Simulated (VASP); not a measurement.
# Ca3Eu (Pm-3m) in VASP: single point with PBEsol

Aim: the single point of Ca3Eu with PBEsol.

Program: VASP 6.6.1. These are calculated values, not measurements. Logs are shortened: lines on timing, memory, paths and dates and some standing lists are left out, and cuts for length are marked.

## Step 1: The cell of the first run

The structure is cubic, space group Pm-3m (No. 221). Conventional cell: a = 5.631 Å, b = 5.631 Å, c = 5.631 Å, α = 90.00°, β = 90.00°, γ = 90.00°. Within 5.2 Å of Ca (site symmetry 4/mmm) lie 8 Ca at 3.98 Å and 4 Eu at 3.98 Å. Within 5.2 Å of Ca (site symmetry 4/mmm) lie 4 Eu at 3.98 Å and 8 Ca at 3.98 Å. Within 5.2 Å of Eu (site symmetry m-3m) lie 12 Ca at 3.98 Å.

## Step 2: Single point, PBEsol

File INCAR:

```
SYSTEM = Ca3Eu
ALGO = Normal
EDIFF = 1E-6
ENCUT = 600
GGA = PS
GGA_COMPAT = .FALSE.
ISIF = 2
ISMEAR = -1
LASPH = .TRUE.
LCHARG = .FALSE.
LMAXMIX = 6
LREAL = .FALSE.
LWAVE = .FALSE.
NBANDS = 57
NELM = 200
PREC = Accurate
SIGMA = 0.1
```

File KPOINTS:

```
k-points
0
G
  4 4 2
  0 0 0
```

File POSCAR:

```
Ca3Eu
1.0
    5.6307940000      0.0000000000      0.0000000000
    0.0000000000      5.6307940000      0.0000000000
    0.0000000000      0.0000000000     11.2615890000
Ca Eu
6 2
Direct
    0.5000000000      0.0000000000      0.2500000000
    0.0000000000      0.5000000000      0.2500000000
    0.5000000000      0.5000000000      0.0000000000
    0.5000000000      0.0000000000      0.7500000000
    0.0000000000      0.5000000000      0.7500000000
    0.5000000000      0.5000000000      0.5000000000
    0.0000000000      0.0000000000      0.0000000000
    0.0000000000      0.0000000000      0.5000000000
```

Potentials or basis: VASP PAW PBE potentials, release 64 (Ca_sv, Eu).

Started as:

```console
cat potpaw_PBE.64/Ca_sv/POTCAR potpaw_PBE.64/Eu/POTCAR > POTCAR
mpirun -np 1 vasp_std > vasp.out
```

OUTCAR:

```text
SYSTEM = Ca3Eu
   EDIFF = 1E-6
   ENCUT = 600
   GGA = PS
   ISIF = 2
   ISMEAR = -1
   LASPH = .TRUE.
   LREAL = .FALSE.
   NELM = 200
   PREC = Accurate

 ion  position               nearest neighbor table
   1  0.500  0.000  0.250-
   2  0.000  0.500  0.250-
   3  0.500  0.500  0.000-
   4  0.500  0.000  0.750-
   5  0.000  0.500  0.750-
   6  0.500  0.500  0.500-
   7  0.000  0.000  0.000-
   8  0.000  0.000  0.500-

  LATTYP: Found a simple tetragonal cell.
 ALAT       =     5.6307940000
 C/A-ratio  =     2.0000001776

  Lattice vectors:

 A1 = (   5.6307940000,   0.0000000000,   0.0000000000)
 A2 = (   0.0000000000,   5.6307940000,   0.0000000000)
 A3 = (   0.0000000000,   0.0000000000,  11.2615890000)

Analysis of symmetry for initial positions (statically):
=====================================================================
 Subroutine PRICEL returns following result:

  LATTYP: Found a simple cubic cell.
 ALAT       =     5.6307940000

  Lattice vectors:

 A1 = (   5.6307940000,   0.0000000000,   0.0000000000)
 A2 = (   0.0000000000,   5.6307940000,   0.0000000000)
 A3 = (   0.0000000000,   0.0000000000,   5.6307945000)

   2 primitive cells build up your supercell.

 Routine SETGRP: Setting up the symmetry group for a
 simple tetragonal supercell.

 Subroutine GETGRP returns: Found 16 space group operations
 (whereof 16 operations were pure point group operations)
 out of a pool of 16 trial point group operations.

The static configuration has the point symmetry D_4h.

Analysis of symmetry for dynamics (positions and initial velocities):
=====================================================================
 Subroutine PRICEL returns following result:

  LATTYP: Found a simple cubic cell.
 ALAT       =     5.6307940000

  Lattice vectors:

 A1 = (   5.6307940000,   0.0000000000,   0.0000000000)
 A2 = (   0.0000000000,   5.6307940000,   0.0000000000)
 A3 = (   0.0000000000,   0.0000000000,   5.6307945000)

   2 primitive cells build up your supercell.

 Routine SETGRP: Setting up the symmetry group for a
 simple tetragonal supercell.

 Subroutine GETGRP returns: Found 16 space group operations
 (whereof 16 operations were pure point group operations)
 out of a pool of 16 trial point group operations.

The dynamic configuration has the point symmetry D_4h.

 Subroutine INISYM returns: Found 16 space group operations
 (whereof 16 operations are pure point group operations),
 and found     2 'primitive' translations

----------------------------------------------------------------------------------------

                                     Primitive cell

  volume of cell :     178.5291

  direct lattice vectors                    reciprocal lattice vectors
     5.630794000  0.000000000  0.000000000     0.177594847  0.000000000  0.000000000
     0.000000000  5.630794000  0.000000000     0.000000000  0.177594847  0.000000000
     0.000000000  0.000000000  5.630794500     0.000000000  0.000000000  0.177594831

  length of vectors
     5.630794000  5.630794000  5.630794500     0.177594847  0.177594847  0.177594831

  position of ions in fractional coordinates (direct lattice)
     0.500000000  0.000000000  0.500000000
     0.000000000  0.500000000  0.500000000
     0.500000000  0.500000000  0.000000000
     0.000000000  0.000000000  0.000000000

  ion indices of the primitive-cell ions
   primitive index   ion index
                 1           1
                 2           2
                 3           3
                 4           7

----------------------------------------------------------------------------------------

 KPOINTS: k-points

Automatic generation of k-mesh.
 Grid dimensions read from file:
 generate k-points for:    4    4    2

 Generating k-lattice:

  Cartesian coordinates                     Fractional coordinates (reciprocal lattice)
     0.044398712  0.000000000  0.000000000     0.250000000  0.000000000  0.000000000
     0.000000000  0.044398712  0.000000000     0.000000000  0.250000000  0.000000000
     0.000000000  0.000000000  0.044398708     0.000000000  0.000000000  0.500000000

  Length of vectors
     0.044398712  0.044398712  0.044398708

  Shift w.r.t. Gamma in fractional coordinates (k-lattice)
     0.000000000  0.000000000  0.000000000

 Subroutine IBZKPT returns following result:
 ===========================================

 Found     12 irreducible k-points:

 Following reciprocal coordinates:
            Coordinates               Weight
  0.000000  0.000000  0.000000      1.000000
  0.250000  0.000000  0.000000      4.000000
  0.500000  0.000000  0.000000      2.000000
  0.250000  0.250000  0.000000      4.000000
  0.500000  0.250000  0.000000      4.000000
  0.500000  0.500000  0.000000      1.000000
  0.000000  0.000000  0.500000      1.000000
  0.250000  0.000000  0.500000      4.000000
  0.500000  0.000000  0.500000      2.000000
  0.250000  0.250000  0.500000      4.000000
  0.500000  0.250000  0.500000      4.000000
  0.500000  0.500000  0.500000      1.000000
   k-points           NKPTS =     12   k-points in BZ     NKDIM =     12   number of bands    NBANDS=     57
   number of dos      NEDOS =    301   number of ions     NIONS =      8
   total plane-waves  NPLWV = 207360
   dimension x,y,z NGX =    48 NGY =   48 NGZ =   90
   dimension x,y,z NGXF=    96 NGYF=   96 NGZF=  180
   ions per type =               6   2
   NGX,Y,Z   is equivalent  to a cutoff of  14.17, 14.17, 13.29 a.u.
   NGXF,Y,Z  is equivalent  to a cutoff of  28.34, 28.34, 26.57 a.u.
 SYSTEM =  Ca3Eu
   PREC   = accura    normal or accurate (medium, high low for compatibility)
   ISTART =      0    job   : 0-new  1-cont  2-samecut
   ICHARG =      2    charge: 1-file 2-atom 10-const
   ISPIN  =      1    spin polarized calculation?
   LNONCOLLINEAR =      F non collinear calculations
   LSORBIT =      F    spin-orbit coupling
   LASPH  =      T    aspherical Exc in radial PAW
   ENCUT  =  600.0 eV  44.10 Ry    6.64 a.u.  11.25 11.25 22.49*2*pi/ulx,y,z
   NELM   =    200;   NELMIN=  2; NELMDL= -5     # of ELM steps
   EDIFF  = 0.1E-05   stopping-criterion for ELM
   LREAL  =      F    real-space projection
   EDIFFG = 0.1E-04   stopping-criterion for IOM
   NSW    =      0    number of steps for IOM
   IBRION =     -1    ionic relax: 0-MD 1-quasi-New 2-CG
   NFREE  =      0    steps in history (QN), initial steepest desc. (CG)
   ISIF   =      2    stress and relaxation
   ISYM   =      2    0-nonsym 1-usesym 2-fastsym
   POTIM  = 0.5000    time-step for ionic-motion
   TEBEG  =    0.0;   TEEND  =   0.0 temperature during run
   PSTRESS=    0.0 pullay stress
   NELECT =      94.0000    total number of electrons
   NUPDOWN=      -1.0000    fix difference up-down
   EMIN   =  10.00;   EMAX   =-10.00  energy-range for DOS
   EFERMI =   0.00;   METHOD = LEGACY
   ISMEAR =    -1;   SIGMA  =   0.10  broadening in eV -4-tet -1-fermi 0-gaus
   EFERMI_NEDOS =   21; number of points for ismear=-14 and -15
   IALGO  =     38    algorithm
   IMIX   =      4    mixing-type and parameters
     AMIX     =   0.40;   BMIX     =  1.00
     AMIX_MAG =   1.60;   BMIX_MAG =  1.00
  volume/ion in A,a.u.               =      44.63       301.19
  Fermi-wavevector in a.u.,A,eV,Ry     =   1.049231  1.982759 14.978460  1.100886
  Thomas-Fermi vector in A             =   2.184185
   LORBIT       =      0    0 simple, 1 ext, 2 COOP (PROOUT), +10 PAW based schemes
   GGA     = PS    functional components
   LHFCALC =     F    Hartree Fock is set to
   AEXX    =    0.0000 exact exchange contribution
   IVDW    =     0    specifies the selected vdW correction
   LEPSILON=     F    determine dielectric tensor
   LRPA    =     F    only Hartree local field effects (RPA)
 non-spin polarized calculation
  energy-cutoff  :      600.00
  volume of cell :      357.06
 maximum number of plane-waves:     11973
 NGX is ok and might be reduce to    48
   NGX = 23   NGY = 23   NGZ = 45

 number of electron      93.9999988 magnetization

 Free energy of the ion-electron system (eV)
  ---------------------------------------------------
  ext. energy  EPLUGINS =         0.00000000
  ---------------------------------------------------
  free energy    TOTEN  =       -22.13801015 eV

  energy without entropy =      -20.00018040  energy(sigma->0) =      -21.06909527

 E-fermi :   1.6783     XC(G=0):  -7.9322

 val. band max:        1.6759714464   @ k =   0.2500   0.0000   0.0000
 cond. band min:       1.6826494578   @ k =   0.2500   0.0000   0.5000
 fundamental gap:      0.0066780114
 Fermi energy:         1.6783245483

 k-point     1 :       0.0000    0.0000    0.0000
  band No.  band energies     occupation
      1     -40.1422      2.00000
      2     -40.1383      2.00000
      3     -40.1352      2.00000
      4     -40.1315      2.00000
      5     -40.1312      2.00000
      6     -40.1312      2.00000
[... 49 lines left out ...]
     56       2.0766      0.03658
     57       2.1012      0.02873

 k-point     2 :       0.2500    0.0000    0.0000
  band No.  band energies     occupation
      1     -40.1408      2.00000
      2     -40.1373      2.00000
      3     -40.1352      2.00000
      4     -40.1326      2.00000
      5     -40.1322      2.00000
      6     -40.1314      2.00000
[... 49 lines left out ...]
     56       2.0824      0.03457
     57       2.1999      0.01080

 k-point     3 :       0.5000    0.0000    0.0000
  band No.  band energies     occupation
      1     -40.1385      2.00000
      2     -40.1352      2.00000
      3     -40.1348      2.00000
      4     -40.1347      2.00000
      5     -40.1347      2.00000
      6     -40.1314      2.00000
[... 474 lines left out ...]
      1     -40.1367      2.00000
      2     -40.1367      2.00000
      3     -40.1348      2.00000
      4     -40.1348      2.00000
      5     -40.1332      2.00000
      6     -40.1332      2.00000
[... 49 lines left out ...]
     56       1.7326      0.73519
     57       1.8202      0.38970

 k-point    12 :       0.5000    0.5000    0.5000
  band No.  band energies     occupation
      1     -40.1352      2.00000
      2     -40.1352      2.00000
      3     -40.1347      2.00000
      4     -40.1347      2.00000
      5     -40.1347      2.00000
      6     -40.1347      2.00000
[... 49 lines left out ...]
     56       2.0256      0.06021
     57       2.0256      0.06021

------------------------ aborting loop because EDIFF is reached ----------------------------------------

  FORCE on cell =-STRESS in cart. coord.  units (eV):
  Direction    XX          YY          ZZ          XY          YZ          ZX
  --------------------------------------------------------------------------------------
  -------------------------------------------------------------------------------------
  Total       -4.3012141     -4.3012141     -4.3029365      0.0000000      0.0000000     -0.0000000
  in kB      -19.3002393    -19.3002393    -19.3079679      0.0000000      0.0000000     -0.0000000
  external PRESSURE =     -19.3028155 kB  Pullay stress =       0.0000000 kB

 VOLUME and BASIS-vectors are now :
 -----------------------------------------------------------------------------
  energy-cutoff  :      600.00
  volume of cell :      357.06
      direct lattice vectors                 reciprocal lattice vectors
     5.630794000  0.000000000  0.000000000     0.177594847  0.000000000  0.000000000
     0.000000000  5.630794000  0.000000000     0.000000000  0.177594847  0.000000000
     0.000000000  0.000000000 11.261589000     0.000000000  0.000000000  0.088797416

 POSITION                                       TOTAL-FORCE (eV/Angst)
 -----------------------------------------------------------------------------------
      2.81540      0.00000      2.81540        -0.000000     -0.000000      0.000000
      0.00000      2.81540      2.81540        -0.000000      0.000000      0.000000
      2.81540      2.81540      0.00000        -0.000000     -0.000000      0.000000
      2.81540      0.00000      8.44619        -0.000000     -0.000000     -0.000000
      0.00000      2.81540      8.44619        -0.000000      0.000000     -0.000000
      2.81540      2.81540      5.63079        -0.000000     -0.000000      0.000000
      0.00000      0.00000      0.00000         0.000000      0.000000      0.000000
      0.00000      0.00000      5.63079         0.000000      0.000000      0.000000
 -----------------------------------------------------------------------------------
    total drift:                               -0.000000     -0.000000     -0.000000

  FREE ENERGIE OF THE ION-ELECTRON SYSTEM (eV)
  ---------------------------------------------------
  free  energy   TOTEN  =       -22.1380101453 eV

  energy  without entropy=      -20.0001804046  energy(sigma->0) =      -21.06909527
```

It took 48 min on 1 thread of Oxide Virtual Turin-like, shared host; peak memory 0.61 GiB.

What came out:

```yaml
Free_energy: -22.1380 eV
Pressure: -1.9 GPa
Band_gap_on_the_k_mesh: zero (bands 47 and 48 overlap by 0.01 eV)
```

Caveat: the highest band isn't always empty, so the run may have too few bands; the PAW data sets were made with another functional, which shifts forces and pressure a little; spin-orbit coupling is left out, which moves the levels of the heavy elements; semilocal functionals describe open f shells poorly, which spoils levels, moments and volumes. Spin polarisation is off, so any magnetic state and its effect on volume and gap are missing.

The «fundamental gap» in VASP's log is the distance between the sampled levels on either side of the Fermi energy, which even a metal has on a finite mesh.

Refining the calculation:

There is a warning in the output of the VASP run above:

```
Your highest band is occupied at some k-points! Unless you are
performing a calculation for an insulator or semiconductor, without
unoccupied bands, you have included TOO FEW BANDS!! Please increase
the parameter NBANDS in file INCAR to ensure that the highest band
is unoccupied at all k-points. It is always recommended to include
a few unoccupied bands to accelerate the convergence of
molecular-dynamics runs (even for insulators or semiconductors),
since the presence of unoccupied bands improves wavefunction
prediction and helps to suppress 'band-crossings'.
```

With 57 bands the highest one wasn't always empty. A run without an empty band can't tell whether further states should be occupied, and if they should, its results are off.

So the calculation was run again with this line in the INCAR, all else as before:

```
NBANDS = 80
```

The warning no longer appears.

|  | first run | second run |
| --- | --- | --- |
| energy per atom, σ → 0 (eV) | -2.6336 | -2.6329 |
| pressure (GPa) | -1.93 | -1.95 |

Here the values hardly move, which could only be known by checking.

Both runs used VASP 6.6.1, the later one in a build with local bug fixes. The second took 67 min on one core of an Intel Xeon Platinum 8375C, on a shared host.
